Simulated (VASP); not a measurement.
# CdTe (F-43m) in VASP: a series of runs, part 2 of 2

VASP 6.6.1. Earlier steps stand in the parts before.

### 3 Dielectric tensor, r2SCAN (strain -1.0%)

INCAR

```
SYSTEM = CdTe
PREC = Accurate
ENCUT = 520
EDIFF = 1E-8
ISMEAR = 0
SIGMA = 0.01
LREAL = .False.
LASPH = .True.
NELM = 100
ALGO = Normal
ISIF = 2
LWAVE = .False.
LCHARG = .False.
METAGGA = R2SCAN
LMIXTAU = .True.
LCALCEPS = .True.
```

KPOINTS

```
regular mesh
0
Gamma
  6 6 6
  0 0 0
```

POSCAR

```
CdTe
1.0
    0.0000000000      3.2471555650      3.2471555650
    3.2471555650      0.0000000000      3.2471555650
    3.2471555650      3.2471555650      0.0000000000
Cd Te
1 1
Direct
    0.0000000000      0.0000000000      0.0000000000
    0.2500000000      0.2500000000      0.2500000000
```

Potentials or basis: VASP PAW PBE potentials, release 64 (Cd, Te).

Run with:

```console
$ cat potpaw_PBE.64/Cd/POTCAR potpaw_PBE.64/Te/POTCAR > POTCAR
$ mpirun -np 1 vasp_std > vasp.out
```

OUTCAR:

```text
SYSTEM = CdTe
   PREC = Accurate
   ENCUT = 520
   EDIFF = 1E-8
   ISMEAR = 0
   LREAL = .False.
   LASPH = .True.
   NELM = 100
   ISIF = 2
   METAGGA = R2SCAN

 ion  position               nearest neighbor table
   1  0.000  0.000  0.000-   2 2.81   2 2.81   2 2.81   2 2.81
   2  0.250  0.250  0.250-   1 2.81   1 2.81   1 2.81   1 2.81

  LATTYP: Found a face centered cubic cell.
 ALAT       =     6.4943111300

  Lattice vectors:

 A1 = (   0.0000000000,   3.2471555650,   3.2471555650)
 A2 = (   3.2471555650,   0.0000000000,   3.2471555650)
 A3 = (   3.2471555650,   3.2471555650,   0.0000000000)

Analysis of symmetry for initial positions (statically):
=====================================================================
 Subroutine PRICEL returns:
 Original cell was already a primitive cell.

 Routine SETGRP: Setting up the symmetry group for a
 face centered cubic supercell.

 Subroutine GETGRP returns: Found 24 space group operations
 (whereof 24 operations were pure point group operations)
 out of a pool of 48 trial point group operations.

The static configuration has the point symmetry T_d .

Analysis of symmetry for dynamics (positions and initial velocities):
=====================================================================
 Subroutine PRICEL returns:
 Original cell was already a primitive cell.

 Routine SETGRP: Setting up the symmetry group for a
 face centered cubic supercell.

 Subroutine GETGRP returns: Found 24 space group operations
 (whereof 24 operations were pure point group operations)
 out of a pool of 48 trial point group operations.

The dynamic configuration has the point symmetry T_d .

 Subroutine INISYM returns: Found 24 space group operations
[... 520 lines left out ...]
      6      -6.1358      2.00000
      7      -1.0585      2.00000
      8       0.9289      2.00000
      9       1.0251      2.00000
     10   10000.0000      0.00000
     11   10000.0000      0.00000
     12   10000.0000      0.00000
     13   10000.0000      0.00000

 [... further k-points ...]

------------------------ aborting loop because EDIFF is reached ----------------------------------------

            Ionic dipole moment: p[ion]=(     9.74147     9.74147     9.74147 ) |e| Angst

 Total electronic dipole moment: p[elc]=(     0.02208     0.02208     0.04570 ) |e| Angst

 MACROSCOPIC STATIC DIELECTRIC TENSOR (including local field effects)
 ------------------------------------------------------
           7.249690    -0.000000    -0.000000
          -0.000000     7.249690     0.000000
          -0.000000    -0.000000     7.249690
 ------------------------------------------------------

 PIEZOELECTRIC TENSOR (including local field effects) (e Angst)
          XX          YY          ZZ          XY          YZ          ZX
  --------------------------------------------------------------------------------
  x     0.00000    -0.00000    -0.00000    -0.00000    -2.49271    -0.00000
  y     0.00000     0.00000     0.00000    -0.00000    -0.00000    -2.49271
  z     0.00000     0.00000     0.00000    -2.49271     0.00000    -0.00000

 PIEZOELECTRIC TENSOR (including local field effects) (C/m^2)
          XX          YY          ZZ          XY          YZ          ZX
  --------------------------------------------------------------------------------
  x     0.00000    -0.00000    -0.00000    -0.00000    -0.58324    -0.00000
  y     0.00000     0.00000     0.00000    -0.00000    -0.00000    -0.58324
  z     0.00000     0.00000     0.00000    -0.58324     0.00000    -0.00000

 BORN EFFECTIVE CHARGES (including local field effects) (in |e|, cummulative output)
 ---------------------------------------------------------------------------------
 ion    1
    1     2.18886    -0.00000    -0.00000
    2     0.00000     2.18886     0.00000
    3     0.00000     0.00000     2.18886
 ion    2
    1    -2.18886    -0.00000    -0.00000
    2     0.00000    -2.18886     0.00000
    3    -0.00000     0.00000    -2.18886

  FORCE on cell =-STRESS in cart. coord.  units (eV):
  Direction    XX          YY          ZZ          XY          YZ          ZX
  --------------------------------------------------------------------------------------
  -------------------------------------------------------------------------------------
  Total        0.5917212      0.5917212      0.5917212      0.0000000      0.0000000     -0.0000000
  in kB       13.8448554     13.8448554     13.8448554      0.0000000      0.0000000     -0.0000000
  external PRESSURE =      13.8448554 kB  Pullay stress =       0.0000000 kB

 VOLUME and BASIS-vectors are now :
 -----------------------------------------------------------------------------
  energy-cutoff  :      520.00
  volume of cell :       68.48
      direct lattice vectors                 reciprocal lattice vectors
     0.000000000  3.247155565  3.247155565    -0.153980920  0.153980920  0.153980920
     3.247155565  0.000000000  3.247155565     0.153980920 -0.153980920  0.153980920
     3.247155565  3.247155565  0.000000000     0.153980920  0.153980920 -0.153980920

 POSITION                                       TOTAL-FORCE (eV/Angst)
 -----------------------------------------------------------------------------------
      0.00000      0.00000      0.00000         0.000000      0.000000      0.000000
      1.62358      1.62358      1.62358        -0.000000     -0.000000     -0.000000
 -----------------------------------------------------------------------------------
    total drift:                               -0.000001     -0.000001     -0.000001

  FREE ENERGIE OF THE ION-ELECTRON SYSTEM (eV)
  ---------------------------------------------------
  free  energy   TOTEN  =       -46.6323707288 eV

  energy  without entropy=      -46.6323707288  energy(sigma->0) =      -46.63237073
```

stdout:

```text
POSCAR found type information on POSCAR CdTe
 POSCAR found :  2 types and       2 ions
 scaLAPACK will be used
 -----------------------------------------------------------------------------
|                                                                             |
[... 110 lines left out ...]
 p_tot=(  0.976E+01  0.979E+01  0.976E+01 )
dp_tot=(  0.223E-04  0.231E-01  0.213E-04 )  diag[e(oo)]=(    ---    7.11340    ---   )
 p_tot=(  0.976E+01  0.979E+01  0.976E+01 )
dp_tot=(  0.204E-04  0.233E-01  0.195E-04 )  diag[e(oo)]=(    ---    7.16484    ---   )
 p_tot=(  0.976E+01  0.979E+01  0.976E+01 )
dp_tot=(  0.203E-04  0.234E-01  0.196E-04 )  diag[e(oo)]=(    ---    7.19365    ---   )
 p_tot=(  0.976E+01  0.979E+01  0.976E+01 )
dp_tot=(  0.206E-04  0.235E-01  0.202E-04 )  diag
```

Run time: 36 min. Hardware: 1 thread of Intel Xeon Platinum 8488C (Sapphire Rapids), shared host; peak memory 0.43 GiB.

What came out:

```yaml
Band_gap_on_the_k_mesh: 1.25 eV
Electronic_dielectric_tensor_diagonal: 7.25
Born_charges_mean_of_the_diagonal: Cd +2.19; Te -2.19 e
```

Electronic dielectric tensor:
```
7.25 0.00 0.00
0.00 7.25 0.00
0.00 0.00 7.25
```

Born effective charge tensors (e):
atom 1, Cd
```
2.19 0.00 0.00
0.00 2.19 0.00
0.00 0.00 2.19
```
atom 2, Te
```
-2.19  0.00  0.00
 0.00 -2.19  0.00
 0.00  0.00 -2.19
```

Dipole moments of the cell (e·Å, modulo the quantum; the electronic one includes what the last applied field induces): ionic 9.741, 9.741, 9.741; electronic 0.022, 0.022, 0.046

Caveat: the cell differs from its parent crystal (strain -1.0%); the PAW data sets were made with another functional, which shifts forces and pressure a little; spin-orbit coupling is left out, which moves the levels of the heavy elements.

Follow-up:

The output of one of the VASP runs behind these results (CdTe, r2SCAN, 6×6×6 mesh) holds a warning:

```
One or more components of EFIELD_PEAD are too large for comfort. In
all probability, you are too near to the onset of Zener tunneling.
Possible SOLUTIONS:
) Choose a smaller electric field.
) Use a less dense grid of k-points.
```

The finite field is too strong for this gap and k mesh. Near the onset of Zener tunnelling the polarised state is no longer stable, and the response needn't be linear. A weaker field also needs a tight EDIFF, as the signal shrinks with it.

So the calculation was run again with this line in the INCAR, and nothing else changed:

```
EFIELD_PEAD = 0.002 0.002 0.002
```

The warning no longer appears.

|  | first run | second run |
| --- | --- | --- |
| electronic dielectric constant, mean of the diagonal | 7.25 | 7.22 |
| largest Born charge in size, mean of the diagonal (e) | 2.19 | 2.22 |

With the change the largest Born charge rises by 0.03 e. The weaker field's signal is nearer the noise of the electronic convergence, so the difference is a guide to the uncertainty rather than a correction.

Both runs used VASP 6.6.1, the later one in a build with local bug fixes that don't change this comparison. The second took 16 min on one core of an Intel Xeon 6975P-C, on a shared host.
